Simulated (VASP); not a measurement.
# Ir (P6_3/mmc) in VASP: further runs

Ir is run at these levels: r2SCAN; tasks: single point, relaxation of cell and atoms.

Everything below comes from runs of VASP 6.6.1. Logs are shortened: lines on timing, memory, paths and dates and some standing lists are left out, and cuts for length are marked.

### 1 The cell of the first run

The structure is hexagonal, space group P6_3/mmc (No. 194). The conventional cell has a = 4.286 Å, b = 4.286 Å, c = 4.715 Å, α = 90.00°, β = 90.00°, γ = 120.00°. Within 3.1 Å of Ir (site symmetry -6m2) lie 5 Ir at 2.36 to 2.47 Å. Ir (site symmetry -6m2) has 3 Ir at 2.47 Å within 3.3 Å.

### 2 Single point, r2SCAN

The input, POSCAR:

```
Ir
1.0
    4.2862517507      0.0000000000      0.0000000000
   -2.1431258753      3.7120029031      0.0000000000
    0.0000000000      0.0000000000      4.7154027617
Ir
4
Direct
    0.0000000000      0.0000000000      0.2500000000
    0.0000000000      0.0000000000      0.7500000000
    0.3333333333      0.6666666667      0.7500000000
    0.6666666667      0.3333333333      0.2500000000
```

The input, INCAR.step1:

```
PREC = Accurate
ENCUT = 520
ISMEAR = 0
SIGMA = 0.1
LREAL = F
LASPH = T
NELM = 60
NBANDS = 26
GGA = PE
ALGO = Normal
EDIFF = 1E-4
LWAVE = T
LCHARG = F
```

The input, INCAR.step2:

```
PREC = Accurate
ENCUT = 520
EDIFF = 1E-6
ISMEAR = 0
SIGMA = 0.1
LREAL = F
LASPH = T
NELM = 60
ALGO = Normal
ISIF = 2
LWAVE = F
LCHARG = T
METAGGA = R2SCAN
LMIXTAU = T
LELF = T
LVHAR = T
NBANDS = 26
ISTART = 1
```

The input, KPOINTS:

```
regular mesh
0
Gamma
  6 6 2
```

Potentials or basis: VASP PAW PBE potentials, release 64 (Ir).

The run is started by

```
cat potpaw_PBE.64/Ir/POTCAR > POTCAR
cp INCAR.step1 INCAR
mpirun -np 1 vasp_std > vasp.out
cp INCAR.step2 INCAR
mpirun -np 1 vasp_std > vasp.out
```

OUTCAR:

```text
PREC = Accurate
   ENCUT = 520
   EDIFF = 1E-6
   ISMEAR = 0
   LREAL = F
   LASPH = T
   NELM = 60
   ISIF = 2
   METAGGA = R2SCAN
   ISTART = 1

 ion  position               nearest neighbor table
   1  0.000  0.000  0.250-   2 2.36   2 2.36   4 2.47   4 2.47   4 2.47
   2  0.000  0.000  0.750-   1 2.36   1 2.36   3 2.47   3 2.47   3 2.47
   3  0.333  0.667  0.750-   2 2.47   2 2.47   2 2.47
   4  0.667  0.333  0.250-   1 2.47   1 2.47   1 2.47

  LATTYP: Found a hexagonal cell.
 ALAT       =     4.2862517507
 C/A-ratio  =     1.1001226797

  Lattice vectors:

 A1 = (   4.2862517507,   0.0000000000,   0.0000000000)
 A2 = (  -2.1431258753,   3.7120029031,   0.0000000000)
 A3 = (   0.0000000000,   0.0000000000,   4.7154027617)

Analysis of symmetry for initial positions (statically):
=====================================================================
 Subroutine PRICEL returns:
 Original cell was already a primitive cell.

 Routine SETGRP: Setting up the symmetry group for a
 hexagonal supercell.

 Subroutine GETGRP returns: Found 24 space group operations
 (whereof 12 operations were pure point group operations)
 out of a pool of 24 trial point group operations.

The static configuration has the point symmetry D_3d.
 The point group associated with its full space group is D_6h.

Analysis of symmetry for dynamics (positions and initial velocities):
=====================================================================
 Subroutine PRICEL returns:
 Original cell was already a primitive cell.

 Routine SETGRP: Setting up the symmetry group for a
 hexagonal supercell.

 Subroutine GETGRP returns: Found 24 space group operations
 (whereof 12 operations were pure point group operations)
 out of a pool of 24 trial point group operations.

The dynamic configuration has the point symmetry D_3d.
 The point group associated with its full space group is D_6h.

 Subroutine INISYM returns: Found 24 space group operations
 (whereof 12 operations are pure point group operations),
 and found     1 'primitive' translations

----------------------------------------------------------------------------------------

                                     Primitive cell

  volume of cell :      75.0248

  direct lattice vectors                    reciprocal lattice vectors
     4.286251751  0.000000000  0.000000000     0.233304075  0.134698171  0.000000000
    -2.143125875  3.712002903  0.000000000     0.000000000  0.269396341  0.000000000
     0.000000000  0.000000000  4.715402762     0.000000000  0.000000000  0.212070962

  length of vectors
     4.286251751  4.286251751  4.715402762     0.269396341  0.269396341  0.212070962

  position of ions in fractional coordinates (direct lattice)
     0.000000000  0.000000000  0.250000000
     0.000000000  0.000000000  0.750000000
     0.333333333  0.666666667  0.750000000
     0.666666667  0.333333333  0.250000000

  ion indices of the primitive-cell ions
   primitive index   ion index
                 1           1
                 2           2
                 3           3
                 4           4

----------------------------------------------------------------------------------------

 KPOINTS: regular mesh

Automatic generation of k-mesh.
 Grid dimensions read from file:
 generate k-points for:    6    6    2

 Generating k-lattice:

  Cartesian coordinates                     Fractional coordinates (reciprocal lattice)
     0.038884013  0.022449695  0.000000000     0.166666667  0.000000000  0.000000000
     0.000000000  0.044899390  0.000000000     0.000000000  0.166666667  0.000000000
     0.000000000  0.000000000  0.106035481     0.000000000  0.000000000  0.500000000

  Length of vectors
     0.044899390  0.044899390  0.106035481

  Shift w.r.t. Gamma in fractional coordinates (k-lattice)
     0.000000000  0.000000000  0.000000000

 Subroutine IBZKPT returns following result:
 ===========================================

 Found     14 irreducible k-points:

 Following reciprocal coordinates:
            Coordinates               Weight
  0.000000  0.000000  0.000000      1.000000
  0.166667  0.000000  0.000000      6.000000
  0.333333 -0.000000  0.000000      6.000000
  0.500000  0.000000  0.000000      3.000000
  0.166667  0.166667  0.000000      6.000000
  0.333333  0.166667  0.000000     12.000000
  0.333333  0.333333  0.000000      2.000000
  0.000000  0.000000  0.500000      1.000000
  0.166667  0.000000  0.500000      6.000000
  0.333333 -0.000000  0.500000      6.000000
  0.500000  0.000000  0.500000      3.000000
  0.166667  0.166667  0.500000      6.000000
  0.333333  0.166667  0.500000     12.000000
  0.333333  0.333333  0.500000      2.000000
   k-points           NKPTS =     14   k-points in BZ     NKDIM =     14   number of bands    NBANDS=     26
   number of dos      NEDOS =    301   number of ions     NIONS =      4
   total plane-waves  NPLWV =  36864
   dimension x,y,z NGX =    32 NGY =   32 NGZ =   36
   dimension x,y,z NGXF=    64 NGYF=   64 NGZF=   72
   ions per type =               4
   NGX,Y,Z   is equivalent  to a cutoff of  12.41, 12.41, 12.69 a.u.
   NGXF,Y,Z  is equivalent  to a cutoff of  24.82, 24.82, 25.38 a.u.
 SYSTEM =  unknown system
   PREC   = accura    normal or accurate (medium, high low for compatibility)
   ISTART =      1    job   : 0-new  1-cont  2-samecut
   ICHARG =      0    charge: 1-file 2-atom 10-const
   ISPIN  =      1    spin polarized calculation?
   LNONCOLLINEAR =      F non collinear calculations
   LSORBIT =      F    spin-orbit coupling
   LASPH  =      T    aspherical Exc in radial PAW
   ENCUT  =  520.0 eV  38.22 Ry    6.18 a.u.   7.97  7.97  8.77*2*pi/ulx,y,z
   NELM   =     60;   NELMIN=  2; NELMDL=  0     # of ELM steps
   EDIFF  = 0.1E-05   stopping-criterion for ELM
   LREAL  =      F    real-space projection
   EDIFFG = 0.1E-04   stopping-criterion for IOM
   NSW    =      0    number of steps for IOM
   IBRION =     -1    ionic relax: 0-MD 1-quasi-New 2-CG
   NFREE  =      0    steps in history (QN), initial steepest desc. (CG)
   ISIF   =      2    stress and relaxation
   ISYM   =      2    0-nonsym 1-usesym 2-fastsym
   POTIM  = 0.5000    time-step for ionic-motion
   TEBEG  =    0.0;   TEEND  =   0.0 temperature during run
   PSTRESS=    0.0 pullay stress
   NELECT =      36.0000    total number of electrons
   NUPDOWN=      -1.0000    fix difference up-down
   EMIN   =  10.00;   EMAX   =-10.00  energy-range for DOS
   EFERMI =   0.00;   METHOD = LEGACY
   ISMEAR =     0;   SIGMA  =   0.10  broadening in eV -4-tet -1-fermi 0-gaus
   EFERMI_NEDOS =   21; number of points for ismear=-14 and -15
   IALGO  =     38    algorithm
   IMIX   =      4    mixing-type and parameters
     AMIX     =   0.40;   BMIX     =  1.00
     AMIX_MAG =   1.60;   BMIX_MAG =  1.00
  volume/ion in A,a.u.               =      18.76       126.57
  Fermi-wavevector in a.u.,A,eV,Ry     =   1.281664  2.421993 22.349770  1.642662
  Thomas-Fermi vector in A             =   2.414020
   LORBIT       =      0    0 simple, 1 ext, 2 COOP (PROOUT), +10 PAW based schemes
   METAGGA = R2SCAN    functional components
   LHFCALC =     F    Hartree Fock is set to
   AEXX    =    0.0000 exact exchange contribution
   IVDW    =     0    specifies the selected vdW correction
   LEPSILON=     F    determine dielectric tensor
   LRPA    =     F    only Hartree local field effects (RPA)
 non-spin polarized calculation
 Gauss-broadening in eV      SIGMA  =   0.10
  energy-cutoff  :      520.00
  volume of cell :       75.02
 maximum number of plane-waves:      2036
 NGX is ok and might be reduce to    32
   NGX = 15   NGY = 15   NGZ = 17

 number of electron      36.0000000 magnetization

 Free energy of the ion-electron system (eV)
  ---------------------------------------------------
  ext. energy  EPLUGINS =         0.00000000
  ---------------------------------------------------
  free energy    TOTEN  =      -203.79061184 eV

  energy without entropy =     -203.74506519  energy(sigma->0) =     -203.76783852

 E-fermi :   6.2083     XC(G=0): -13.0153

 val. band max:        6.2043220212   @ k =   0.1667   0.1667   0.0000
 cond. band min:       6.2851710593   @ k =   0.3333  -0.0000   0.5000
 fundamental gap:      0.0808490382
 Fermi energy:         6.2083121287

 k-point     1 :       0.0000    0.0000    0.0000
  band No.  band energies     occupation
      1      -2.8150      2.00000
      2      -0.8963      2.00000
      3       0.3286      2.00000
      4       0.3286      2.00000
      5       0.6617      2.00000
      6       2.2676      2.00000
[... 18 lines left out ...]
     25      13.7392      0.00000
     26      15.6794      0.00000

 k-point     2 :       0.1667    0.0000    0.0000
  band No.  band energies     occupation
      1      -2.5060      2.00000
      2      -0.7848      2.00000
      3       0.1728      2.00000
      4       0.2533      2.00000
      5       0.8765      2.00000
      6       1.5884      2.00000
[... 18 lines left out ...]
     25      12.6833      0.00000
     26      15.4626      0.00000

 k-point     3 :       0.3333   -0.0000    0.0000
  band No.  band energies     occupation
      1      -1.8969      2.00000
      2      -0.2539      2.00000
      3      -0.0891      2.00000
      4       0.1717      2.00000
      5       0.5052      2.00000
      6       1.3594      2.00000
[... 18 lines left out ...]
     25      11.5217      0.00000
     26      15.4128      0.00000

 k-point     4 :       0.5000    0.0000    0.0000
  band No.  band energies     occupation
      1      -1.6560      2.00000
      2      -0.2027      2.00000
      3       0.1618      2.00000
      4       0.1847      2.00000
      5       0.6424      2.00000
      6       1.1964      2.00000
[... 18 lines left out ...]
     25      12.5749      0.00000
     26      13.9503      0.00000

 k-point     5 :       0.1667    0.1667    0.0000
  band No.  band energies     occupation
      1      -2.0450      2.00000
      2      -0.4663      2.00000
      3       0.0052      2.00000
      4       0.1488      2.00000
      5       0.7114      2.00000
      6       1.0837      2.00000
[... 18 lines left out ...]
     25      12.6599      0.00000
     26      15.3399      0.00000

 k-point     6 :       0.3333    0.1667    0.0000
  band No.  band energies     occupation
      1      -1.6719      2.00000
      2      -0.1350      2.00000
      3       0.0895      2.00000
      4       0.1880      2.00000
      5       0.3375      2.00000
      6       0.6506      2.00000
[... 18 lines left out ...]
     25      12.0932      0.00000
     26      14.1803      0.00000

 k-point     7 :       0.3333    0.3333    0.0000
  band No.  band energies     occupation
      1      -1.5917      2.00000
      2      -0.0500      2.00000
      3      -0.0500      2.00000
      4       0.1079      2.00000
      5       0.1079      2.00000
      6       0.8838      2.00000
[... 18 lines left out ...]
     25      12.7398      0.00000
     26      12.9754      0.00000

 k-point     8 :       0.0000    0.0000    0.5000
  band No.  band energies     occupation
      1      -0.7802      2.00000
      2      -0.7802      2.00000
      3       1.7141      2.00000
      4       1.7141      2.00000
      5       1.7141      2.00000
      6       1.7141      2.00000
[... 18 lines left out ...]
     25      15.8395      0.00000
     26      15.8395      0.00000

 k-point     9 :       0.1667    0.0000    0.5000
  band No.  band energies     occupation
      1      -0.4882      2.00000
      2      -0.4882      2.00000
      3       1.6165      2.00000
      4       1.6165      2.00000
      5       1.6682      2.00000
      6       1.6682      2.00000
[... 18 lines left out ...]
     25      14.8247      0.00000
     26      14.8452      0.00000

 k-point    10 :       0.3333   -0.0000    0.5000
  band No.  band energies     occupation
      1       0.1593      2.00000
      2       0.1593      2.00000
      3       1.2093      2.00000
      4       1.2093      2.00000
      5       1.5851      2.00000
      6       1.5851      2.00000
[... 18 lines left out ...]
     25      13.1043      0.00000
     26      13.1043      0.00000

 k-point    11 :       0.5000    0.0000    0.5000
  band No.  band energies     occupation
      1       0.5427      2.00000
      2       0.5427      2.00000
      3       0.8876      2.00000
      4       0.8876      2.00000
      5       1.5518      2.00000
      6       1.5518      2.00000
[... 18 lines left out ...]
     25      12.2722      0.00000
     26      12.2722      0.00000

 k-point    12 :       0.1667    0.1667    0.5000
  band No.  band energies     occupation
      1      -0.0164      2.00000
      2      -0.0164      2.00000
      3       1.2209      2.00000
      4       1.2209      2.00000
      5       1.7333      2.00000
      6       1.7333      2.00000
[... 18 lines left out ...]
     25      12.2097      0.00000
     26      12.2097      0.00000

 k-point    13 :       0.3333    0.1667    0.5000
  band No.  band energies     occupation
      1       0.4789      2.00000
      2       0.4789      2.00000
      3       0.7681      2.00000
      4       0.7681      2.00000
      5       1.5552      2.00000
      6       1.5552      2.00000
[... 18 lines left out ...]
     25      10.5453      0.00000
     26      10.5453      0.00000

 k-point    14 :       0.3333    0.3333    0.5000
  band No.  band energies     occupation
      1       0.5222      2.00000
      2       0.5222      2.00000
      3       0.6214      2.00000
      4       0.6214      2.00000
      5       1.4377      2.00000
      6       1.4377      2.00000
[... 18 lines left out ...]
     25       8.3271      0.00000
     26       8.3271      0.00000

------------------------ aborting loop because EDIFF is reached ----------------------------------------

  FORCE on cell =-STRESS in cart. coord.  units (eV):
  Direction    XX          YY          ZZ          XY          YZ          ZX
  --------------------------------------------------------------------------------------
  -------------------------------------------------------------------------------------
  Total        0.5015000      0.5015000      0.3621507      0.0000000     -0.0000000      0.0000000
  in kB       10.7096856     10.7096856      7.7338387      0.0000000     -0.0000000      0.0000000
  external PRESSURE =       9.7177366 kB  Pullay stress =       0.0000000 kB

 VOLUME and BASIS-vectors are now :
 -----------------------------------------------------------------------------
  energy-cutoff  :      520.00
  volume of cell :       75.02
      direct lattice vectors                 reciprocal lattice vectors
     4.286251751  0.000000000  0.000000000     0.233304075  0.134698171  0.000000000
    -2.143125875  3.712002903  0.000000000     0.000000000  0.269396341  0.000000000
     0.000000000  0.000000000  4.715402762     0.000000000  0.000000000  0.212070962

 POSITION                                       TOTAL-FORCE (eV/Angst)
 -----------------------------------------------------------------------------------
      0.00000      0.00000      1.17885        -0.000000      0.000000      0.000000
      0.00000      0.00000      3.53655         0.000000     -0.000000      0.000000
     -0.00000      2.47467      3.53655        -0.000000     -0.000000     -0.000000
      2.14313      1.23733      1.17885         0.000000     -0.000000      0.000000
 -----------------------------------------------------------------------------------
    total drift:                               -0.000000      0.000000     -0.000000

  FREE ENERGIE OF THE ION-ELECTRON SYSTEM (eV)
  ---------------------------------------------------
  free  energy   TOTEN  =      -203.7906118447 eV

  energy  without entropy=     -203.7450651946  energy(sigma->0) =     -203.76783852
```

Wall time 51 s (1 thread of Intel Xeon 6975P-C (Granite Rapids), shared host); peak memory 0.19 GiB.

Results:

* Free energy: -203.7906 eV
* Pressure: 1.0 GPa
* Band gap on the k mesh: zero (band 18 reaches 6.74 eV, above the bottom of band 19 at 5.74 eV)

Caveat: the k points lie up to 0.67 Å⁻¹ apart; the PAW data sets were made with another functional, which shifts forces and pressure a little; spin-orbit coupling is left out, which moves the levels of the heavy elements.

### 3 Relaxation of cell and atoms, r2SCAN

This run uses another cell than the first one, of 15.31 Å³/atom, 0.816 times its volume.

The input, POSCAR:

```
Ir
1.0
    2.7989532549      0.0000000000      0.0000000000
   -1.3994766274      2.4239646228      0.0000000000
    0.0000000000      0.0000000000      9.0271766845
Ir
4
Direct
    0.0000000000      0.0000000000      0.0000000000
    0.0000000000      0.0000000000      0.5000000000
    0.3333333333      0.6666666667      0.7500000000
    0.6666666667      0.3333333333      0.2500000000
```

The input, INCAR.step1:

```
SYSTEM = Ir
PREC = Accurate
ENCUT = 600
ISMEAR = 0
SIGMA = 0.1
LREAL = .FALSE.
LASPH = .TRUE.
NELM = 100
GGA = PE
ALGO = Normal
EDIFF = 1E-4
LWAVE = .TRUE.
LCHARG = .FALSE.
```

The input, INCAR.step2:

```
SYSTEM = Ir
PREC = Accurate
ENCUT = 600
EDIFF = 1E-7
ISMEAR = 0
SIGMA = 0.1
LREAL = .FALSE.
LASPH = .TRUE.
NELM = 100
ALGO = Normal
ISIF = 3
LWAVE = .FALSE.
LCHARG = .FALSE.
METAGGA = R2SCAN
LMIXTAU = .TRUE.
IBRION = 2
NSW = 90
EDIFFG = -0.04
ISTART = 1
```

The input, KPOINTS:

```
Automatic mesh
0
G
  9 9 2
  0 0 0
```

Potentials or basis: VASP PAW PBE potentials, release 64 (Ir).

The run is started by

```
cat potpaw_PBE.64/Ir/POTCAR > POTCAR
cp INCAR.step1 INCAR
mpirun -np 1 vasp_std > vasp.out
cp INCAR.step2 INCAR
mpirun -np 1 vasp_std > vasp.out
```

Wall time 12 min (1 thread of Intel Xeon Platinum 8259CL at 2.50GHz (Skylake/Cascade Lake), shared host); peak memory 0.23 GiB.

It converged, with:

```yaml
Free_energy: -209.2996 eV
Relaxed_volume: 14.33 Å³/atom
Relaxed_cell: a = 2.734 Å, b = 2.734 Å, c = 8.855 Å, α = 90.00°, β = 90.00°, γ = 120.00°
Space_group_after_relaxing_to_0.05_Å: P6_3/mmc (No. 194)
Energy_gained_by_relaxing: 69.6 meV/atom
Ionic_steps: 7
Pressure_after_relaxing: 0.0 GPa
```

The path:
```tsv
step	energy change (eV)	largest force (eV/Å)	pressure (GPa)	volume (Å³)
1	0.0000	0.0000	-21.02	61.25
2	4.6461	0.0000	163.81	45.11
3	-0.2746	0.0000	-2.50	57.70
4	-0.2774	0.0000	-0.82	57.43
5	-0.2778	0.0000	0.03	57.30
6	-0.2779	0.0000	0.01	57.30
7	-0.2784	0.0000	0.01	57.30
```

Final structure:
```
Ir
1.0
     2.73354    0.00000    0.00000
    -1.36677    2.36732    0.00000
     0.00000    0.00000    8.85494
Ir
4
Direct
  0.00000 0.00000 0.00000
  0.00000 0.00000 0.50000
  0.33333 0.66667 0.75000
  0.66667 0.33333 0.25000
```

Levels at points of the mesh, in eV from the Fermi level:
```tsv
k point	band 16	band 17	band 18	band 19	band 20	band 21
(0.00, 0.00, 0.00)	-1.86	-1.86	-1.08	-1.08	-0.58	-0.32
(0.00, 0.00, 0.50)	-2.62	-1.42	-1.42	-1.42	-1.42	0.25
```

Caveat: the bands computed are all filled at some k points, so no gap is given; the PAW data sets were made with another functional, which shifts forces and pressure a little; spin-orbit coupling is left out, which moves the levels of the heavy elements.

(Continued in part 2 of 2.)

The «fundamental gap» in VASP's log is the distance between the sampled levels on either side of the Fermi energy, which even a metal has on a finite mesh.

Refining the calculation:

There is a warning in the output of one of the VASP runs behind these results (Ir, r2SCAN, 9×9×2 mesh):

```
Your highest band is occupied at some k-points! Unless you are
performing a calculation for an insulator or semiconductor, without
unoccupied bands, you have included TOO FEW BANDS!! Please increase
the parameter NBANDS in file INCAR to ensure that the highest band
is unoccupied at all k-points. It is always recommended to include
a few unoccupied bands to accelerate the convergence of
molecular-dynamics runs (even for insulators or semiconductors),
since the presence of unoccupied bands improves wavefunction
prediction and helps to suppress 'band-crossings'.
```

With 22 bands the highest one wasn't always empty. A run without an empty band can't tell whether further states should be occupied, and if they should, its results are off.

The run was repeated with this line in the INCAR, and nothing else changed:

```
NBANDS = 31
```

The warning no longer appears.

|  | first run | second run |
| --- | --- | --- |
| energy per atom, σ → 0 (eV) | -52.3231 | -52.3231 |
| relaxed volume per atom (Å³) | 14.33 | 14.33 |
| relaxed length of the first cell vector (Å) | 2.734 | 2.734 |
| relaxed length of the third cell vector (Å) | 8.855 | 8.855 |

Here the values hardly move, which could only be known by checking.

Both runs used VASP 6.6.1, the later one in a build with local bug fixes. The second took 9.5 min on one core of an Intel Xeon 6975P-C, on a shared host.
